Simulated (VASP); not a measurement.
# AlN (P6_3mc) in VASP: notebook

The runs below take AlN through single point, with PBE.

All numbers are computed with VASP 6.6.1; they aren't measurements. Logs are shortened: lines on timing, memory, paths and dates and some standing lists are left out, and cuts for length are marked.

**The experiment to reproduce.**

“Self-assembly of well-separated AlN nanowires directly on sputtered metallic TiN films”, 2019, arxiv:1910.07391 quotes, for a bulk crystal of AlN at 10 K: band gap 6.034 eV (an exciton energy, a little under the gap).

From “Structural and optical properties of self-assembled AlN nanowires grown on SiO2/Si substrates by molecular beam epitaxy”, 2024, arxiv:2402.00216, for a bulk crystal of AlN at 0 K: band gap 6.0343 eV (an exciton energy, a little under the gap).

How close the calculation comes is told below.

## 1. Starting point

Symmetry: P6_3mc, No. 186, hexagonal system. Conventional cell: a = 3.113 Å, b = 3.113 Å, c = 4.981 Å, α = 90.00°, β = 90.00°, γ = 120.00°. Al (site symmetry 3m) has 4 N at 1.89 Å as nearest neighbours. N (site symmetry 3m) has 4 Al at 1.89 Å as nearest neighbours.

## 2. Single point, PBE

File INCAR:

```
SYSTEM = AlN
ALGO = Normal ; EDIFF = 1E-7
ENCUT = 520 ; GGA = PE
ISIF = 2 ; ISMEAR = 0
LASPH = .True. ; LCHARG = .False.
LREAL = .False. ; LWAVE = .False.
NBANDS = 16 ; NELM = 80
PREC = Accurate ; SIGMA = 0.02
```

File KPOINTS:

```
k-points
0
Gamma
  12 12 8
  0 0 0
```

File POSCAR:

```
AlN
1.0
    3.1130000000      0.0000000000      0.0000000000
   -1.5565000000      2.6959370800      0.0000000000
    0.0000000000      0.0000000000      4.9810000000
Al N
2 2
Direct
    0.3333333300      0.6666666700      0.0000000000
    0.6666666700      0.3333333300      0.5000000000
    0.3333333300      0.6666666700      0.3800000000
    0.6666666700      0.3333333300      0.8800000000
```

Potentials or basis: VASP PAW PBE potentials, release 64 (Al, N).

Run with:

```bash
> cat potpaw_PBE.64/Al/POTCAR potpaw_PBE.64/N/POTCAR > POTCAR
> mpirun -np 1 vasp_std > vasp.out
```

OUTCAR:

```text
SYSTEM = AlN
   EDIFF = 1E-7
   ENCUT = 520
   GGA = PE
   ISIF = 2
   ISMEAR = 0
   LASPH = .True.
   LREAL = .False.
   NELM = 80
   PREC = Accurate

 ion  position               nearest neighbor table
   1  0.333  0.667  0.000-   3 1.89   4 1.89   4 1.89   4 1.89   2 3.07   2 3.07   2 3.07   2 3.07
                             2 3.07   2 3.07
   2  0.667  0.333  0.500-   4 1.89   3 1.89   3 1.89   3 1.89   1 3.07   1 3.07   1 3.07   1 3.07
                             1 3.07   1 3.07
   3  0.333  0.667  0.380-   1 1.89   2 1.89   2 1.89   2 1.89
   4  0.667  0.333  0.880-   2 1.89   1 1.89   1 1.89   1 1.89

  LATTYP: Found a hexagonal cell.
 ALAT       =     3.1130000000
 C/A-ratio  =     1.6000642467

  Lattice vectors:

 A1 = (   3.1130000000,   0.0000000000,   0.0000000000)
 A2 = (  -1.5565000000,   2.6959370800,   0.0000000000)
 A3 = (   0.0000000000,   0.0000000000,   4.9810000000)

Analysis of symmetry for initial positions (statically):
=====================================================================
 Subroutine PRICEL returns:
 Original cell was already a primitive cell.

 Routine SETGRP: Setting up the symmetry group for a
 hexagonal supercell.

 Subroutine GETGRP returns: Found 12 space group operations
 (whereof  6 operations were pure point group operations)
 out of a pool of 24 trial point group operations.

The static configuration has the point symmetry C_3v.
 The point group associated with its full space group is C_6v.

Analysis of symmetry for dynamics (positions and initial velocities):
=====================================================================
 Subroutine PRICEL returns:
 Original cell was already a primitive cell.

 Routine SETGRP: Setting up the symmetry group for a
 hexagonal supercell.

 Subroutine GETGRP returns: Found 12 space group operations
 (whereof  6 operations were pure point group operations)
 out of a pool of 24 trial point group operations.

The dynamic configuration has the point symmetry C_3v.
 The point group associated with its full space group is C_6v.

 Subroutine INISYM returns: Found 12 space group operations
 (whereof  6 operations are pure point group operations),
 and found     1 'primitive' translations

----------------------------------------------------------------------------------------

                                     Primitive cell

  volume of cell :      41.8028

  direct lattice vectors                    reciprocal lattice vectors
     3.113000000  0.000000000  0.000000000     0.321233537  0.185464269  0.000000000
    -1.556500000  2.695937080  0.000000000     0.000000000  0.370928538  0.000000000
     0.000000000  0.000000000  4.981000000     0.000000000  0.000000000  0.200762899

  length of vectors
     3.113000000  3.112999998  4.981000000     0.370928538  0.370928538  0.200762899

  position of ions in fractional coordinates (direct lattice)
     0.333333330  0.666666670  0.000000000
     0.666666670  0.333333330  0.500000000
     0.333333330  0.666666670  0.380000000
     0.666666670  0.333333330  0.880000000

  ion indices of the primitive-cell ions
   primitive index   ion index
                 1           1
                 2           2
                 3           3
                 4           4

----------------------------------------------------------------------------------------

 KPOINTS: k-points

Automatic generation of k-mesh.
 Grid dimensions read from file:
 generate k-points for:   12   12    8

 Generating k-lattice:

  Cartesian coordinates                     Fractional coordinates (reciprocal lattice)
     0.026769461  0.015455356  0.000000000     0.083333333 -0.000000000  0.000000000
     0.000000000  0.030910712  0.000000000     0.000000000  0.083333333  0.000000000
     0.000000000  0.000000000  0.025095362     0.000000000  0.000000000  0.125000000

  Length of vectors
     0.030910711  0.030910712  0.025095362

  Shift w.r.t. Gamma in fractional coordinates (k-lattice)
     0.000000000  0.000000000  0.000000000

 Subroutine IBZKPT returns following result:
 ===========================================

 Found     95 irreducible k-points:

 Following reciprocal coordinates:
            Coordinates               Weight
  0.000000  0.000000  0.000000      1.000000
  0.083333  0.000000  0.000000      6.000000
  0.166667  0.000000  0.000000      6.000000
  0.250000  0.000000  0.000000      6.000000
  0.333333  0.000000  0.000000      6.000000
  0.416667  0.000000  0.000000      6.000000
[... 16 lines left out ...]
  0.250000  0.000000  0.125000     12.000000
  0.333333  0.000000  0.125000     12.000000
 [... further k-points ...]
   k-points           NKPTS =     95   k-points in BZ     NKDIM =     95   number of bands    NBANDS=     16
   number of dos      NEDOS =    301   number of ions     NIONS =      4
   total plane-waves  NPLWV =  23040
   dimension x,y,z NGX =    24 NGY =   24 NGZ =   40
   dimension x,y,z NGXF=    48 NGYF=   48 NGZF=   80
   ions per type =               2   2
   NGX,Y,Z   is equivalent  to a cutoff of  12.82, 12.82, 13.35 a.u.
   NGXF,Y,Z  is equivalent  to a cutoff of  25.63, 25.63, 26.70 a.u.
 SYSTEM =  AlN
   PREC   = accura    normal or accurate (medium, high low for compatibility)
   ISTART =      0    job   : 0-new  1-cont  2-samecut
   ICHARG =      2    charge: 1-file 2-atom 10-const
   ISPIN  =      1    spin polarized calculation?
   LNONCOLLINEAR =      F non collinear calculations
   LSORBIT =      F    spin-orbit coupling
   LASPH  =      T    aspherical Exc in radial PAW
   ENCUT  =  520.0 eV  38.22 Ry    6.18 a.u.   5.79  5.79  9.26*2*pi/ulx,y,z
   NELM   =     80;   NELMIN=  2; NELMDL= -5     # of ELM steps
   EDIFF  = 0.1E-06   stopping-criterion for ELM
   LREAL  =      F    real-space projection
   EDIFFG = 0.1E-05   stopping-criterion for IOM
   NSW    =      0    number of steps for IOM
   IBRION =     -1    ionic relax: 0-MD 1-quasi-New 2-CG
   NFREE  =      0    steps in history (QN), initial steepest desc. (CG)
   ISIF   =      2    stress and relaxation
   ISYM   =      2    0-nonsym 1-usesym 2-fastsym
   POTIM  = 0.5000    time-step for ionic-motion
   TEBEG  =    0.0;   TEEND  =   0.0 temperature during run
   PSTRESS=    0.0 pullay stress
   NELECT =      16.0000    total number of electrons
   NUPDOWN=      -1.0000    fix difference up-down
   EMIN   =  10.00;   EMAX   =-10.00  energy-range for DOS
   EFERMI =   0.00;   METHOD = LEGACY
   ISMEAR =     0;   SIGMA  =   0.02  broadening in eV -4-tet -1-fermi 0-gaus
   EFERMI_NEDOS =   21; number of points for ismear=-14 and -15
   IALGO  =     38    algorithm
   IMIX   =      4    mixing-type and parameters
     AMIX     =   0.40;   BMIX     =  1.00
     AMIX_MAG =   1.60;   BMIX_MAG =  1.00
  volume/ion in A,a.u.               =      10.45        70.52
  Fermi-wavevector in a.u.,A,eV,Ry     =   1.188629  2.246183 19.222843  1.412839
  Thomas-Fermi vector in A             =   2.324754
   LORBIT       =      0    0 simple, 1 ext, 2 COOP (PROOUT), +10 PAW based schemes
   GGA     = PE    functional components
   LHFCALC =     F    Hartree Fock is set to
   AEXX    =    0.0000 exact exchange contribution
   IVDW    =     0    specifies the selected vdW correction
   LEPSILON=     F    determine dielectric tensor
   LRPA    =     F    only Hartree local field effects (RPA)
 non-spin polarized calculation
 Gauss-broadening in eV      SIGMA  =   0.02
  energy-cutoff  :      520.00
  volume of cell :       41.80
 maximum number of plane-waves:      1152
 NGX is ok and might be reduce to    24
   NGX = 11   NGY = 11   NGZ = 19

 number of electron      15.9999997 magnetization

 Free energy of the ion-electron system (eV)
  ---------------------------------------------------
  ext. energy  EPLUGINS =         0.00000000
  ---------------------------------------------------
  free energy    TOTEN  =       -29.77128434 eV

  energy without entropy =      -29.77128434  energy(sigma->0) =      -29.77128434

 E-fermi :   6.2786     XC(G=0): -10.9069

 val. band max:        6.1215611746   @ k =   0.0000   0.0000   0.0000
 cond. band min:      10.3450275631   @ k =   0.0000   0.0000   0.0000
 fundamental gap:      4.2234663885
 Fermi energy:         6.2785804352

 k-point     1 :       0.0000    0.0000    0.0000
  band No.  band energies     occupation
      1      -9.0373      2.00000
      2      -6.8889      2.00000
      3       0.1488      2.00000
      4       5.2900      2.00000
      5       5.2900      2.00000
      6       5.9420      2.00000
[... 8 lines left out ...]
     15      19.2857      0.00000
     16      19.2857      0.00000

 k-point     2 :       0.0833    0.0000    0.0000
  band No.  band energies     occupation
      1      -8.9489      2.00000
      2      -6.8389      2.00000
      3       0.2539      2.00000
      4       4.8771      2.00000
      5       5.1728      2.00000
      6       5.5277      2.00000
[... 8 lines left out ...]
     15      19.3387      0.00000
     16      19.3516      0.00000

 k-point     3 :       0.1667    0.0000    0.0000
  band No.  band energies     occupation
      1      -8.6913      2.00000
      2      -6.7025      2.00000
      3       0.5640      2.00000
      4       3.8709      2.00000
      5       4.6530      2.00000
      6       4.8977      2.00000
[... 8 lines left out ...]
     15      18.5085      0.00000
     16      18.9258      0.00000

 k-point     4 :       0.2500    0.0000    0.0000
  band No.  band energies     occupation
      1      -8.2903      2.00000
      2      -6.5221      2.00000
      3       1.0602      2.00000
      4       2.6980      2.00000
      5       3.6912      2.00000
      6       4.5820      2.00000
[... 8 lines left out ...]
     15      18.2588      0.00000
     16      19.4252      0.00000

 k-point     5 :       0.3333    0.0000    0.0000
  band No.  band energies     occupation
      1      -7.7982      2.00000
      2      -6.3728      2.00000
      3       1.6444      2.00000
      4       1.7171      2.00000
      5       2.8318      2.00000
      6       4.3077      2.00000
[... 8 lines left out ...]
     15      18.2449      0.00000
     16      20.5342      0.00000

 k-point     6 :       0.4167    0.0000    0.0000
  band No.  band energies     occupation
      1      -7.3179      2.00000
      2      -6.3380      2.00000
      3       0.9526      2.00000
      4       2.2026      2.00000
      5       2.4118      2.00000
      6       4.1254      2.00000
[... 8 lines left out ...]
     15      18.7101      0.00000
     16      21.3432      0.00000
[... 267 lines left out ...]
 k-point    21 :       0.0833    0.0000    0.1250
  band No.  band energies     occupation
      1      -8.8894      2.00000
      2      -6.9556      2.00000
      3       0.4571      2.00000
      4       4.9057      2.00000
      5       5.1994      2.00000
      6       5.3449      2.00000
[... 8 lines left out ...]
     15      18.9585      0.00000
     16      19.1444      0.00000

 k-point    22 :       0.1667    0.0000    0.1250
  band No.  band energies     occupation
      1      -8.6341      2.00000
      2      -6.8088      2.00000
      3       0.7358      2.00000
      4       3.9136      2.00000
      5       4.5125      2.00000
      6       4.9302      2.00000
[... 8 lines left out ...]
     15      18.6351      0.00000
     16      19.0375      0.00000

 k-point    23 :       0.2500    0.0000    0.1250
  band No.  band energies     occupation
      1      -8.2370      2.00000
      2      -6.6107      2.00000
      3       1.1438      2.00000
      4       2.7990      2.00000
      5       3.5757      2.00000
      6       4.6196      2.00000
[... 8 lines left out ...]
     15      18.4561      0.00000
     16      19.4697      0.00000

 k-point    24 :       0.3333    0.0000    0.1250
  band No.  band energies     occupation
      1      -7.7518      2.00000
      2      -6.4367      2.00000
      3       1.3156      2.00000
      4       2.1342      2.00000
      5       2.7739      2.00000
      6       4.3488      2.00000
[... 8 lines left out ...]
     15      18.5198      0.00000
     16      20.4830      0.00000

 [... further k-points ...]

------------------------ aborting loop because EDIFF is reached ----------------------------------------

  FORCE on cell =-STRESS in cart. coord.  units (eV):
  Direction    XX          YY          ZZ          XY          YZ          ZX
  --------------------------------------------------------------------------------------
  -------------------------------------------------------------------------------------
  Total        0.7579775      0.7579775      1.1907035      0.0000000      0.0000000     -0.0000000
  in kB       29.0510247     29.0510247     45.6361285      0.0000000      0.0000000     -0.0000000
  external PRESSURE =      34.5793926 kB  Pullay stress =       0.0000000 kB

 VOLUME and BASIS-vectors are now :
 -----------------------------------------------------------------------------
  energy-cutoff  :      520.00
  volume of cell :       41.80
      direct lattice vectors                 reciprocal lattice vectors
     3.113000000  0.000000000  0.000000000     0.321233537  0.185464269  0.000000000
    -1.556500000  2.695937080  0.000000000     0.000000000  0.370928538  0.000000000
     0.000000000  0.000000000  4.981000000     0.000000000  0.000000000  0.200762899

 POSITION                                       TOTAL-FORCE (eV/Angst)
 -----------------------------------------------------------------------------------
     -0.00000      1.79729      0.00000        -0.000000      0.000000     -0.128865
      1.55650      0.89865      2.49050         0.000000      0.000000     -0.128865
     -0.00000      1.79729      1.89278        -0.000000      0.000000      0.128865
      1.55650      0.89865      4.38328         0.000000     -0.000000      0.128865
 -----------------------------------------------------------------------------------
    total drift:                               -0.000009      0.000005      0.000366

  FREE ENERGIE OF THE ION-ELECTRON SYSTEM (eV)
  ---------------------------------------------------
  free  energy   TOTEN  =       -29.7712843433 eV

  energy  without entropy=      -29.7712843433  energy(sigma->0) =      -29.77128434
```

Wall time 35 s (1 thread of AMD EPYC 9R14 (Zen 4), shared host); peak memory 0.16 GiB.

Results:

```yaml
Free_energy: -29.7713 eV
Pressure: 3.5 GPa
Largest_force: 0.129 eV/Å
Band_gap_on_the_k_mesh: 4.22 eV, direct
```

Forces on the atoms (eV/Å):
```
Al   0.000  0.000 -0.129
Al   0.000  0.000 -0.129
N    0.000  0.000  0.129
N    0.000  0.000  0.129
```

Stress tensor (GPa, compression positive):
```
2.91 0.00 0.00
0.00 2.91 0.00
0.00 0.00 4.56
```

## 3. Single point, PBE

INCAR is that of step 2.

File KPOINTS:

```
k-points
0
Gamma
  18 18 10
  0 0 0
```

POSCAR is that of step 2.

Potentials or basis: VASP PAW PBE potentials, release 64 (Al, N).

Run with:

```bash
> cat potpaw_PBE.64/Al/POTCAR potpaw_PBE.64/N/POTCAR > POTCAR
> mpirun -np 1 vasp_std > vasp.out
```

It took 79 s on 1 thread of AMD EPYC 9R14 (Zen 4), shared host; peak memory 0.22 GiB.

It converged, with:

```yaml
Free_energy: -29.7713 eV
Pressure: 3.5 GPa
Largest_force: 0.129 eV/Å
Band_gap_on_the_k_mesh: 4.22 eV, direct
```

Forces in eV/Å, atoms in the order of the input:
```
Al   0.000  0.000 -0.129
Al   0.000  0.000 -0.129
N    0.000  0.000  0.129
N    0.000  0.000  0.129
```

Stress tensor (GPa, compression positive):
```
2.91 0.00 0.00
0.00 2.91 0.00
0.00 0.00 4.56
```

Levels at points of the mesh, in eV from the valence-band top:
| k point | band 6 | band 7 | band 8 | band 9 | band 10 | band 11 |
| --- | --- | --- | --- | --- | --- | --- |
| (0.00, 0.00, 0.00) | -0.18 | -0.18 | 0.00 | 4.22 | 6.66 | 10.61 |
| (0.50, 0.00, 0.00) | -2.06 | -1.77 | -0.66 | 5.82 | 5.83 | 8.20 |
| (0.00, 0.00, 0.50) | -0.52 | -0.52 | -0.52 | 6.47 | 6.47 | 10.34 |
| (0.50, 0.00, 0.50) | -1.43 | -1.35 | -1.35 | 5.33 | 5.33 | 9.29 |

[end of part 1 of 2]
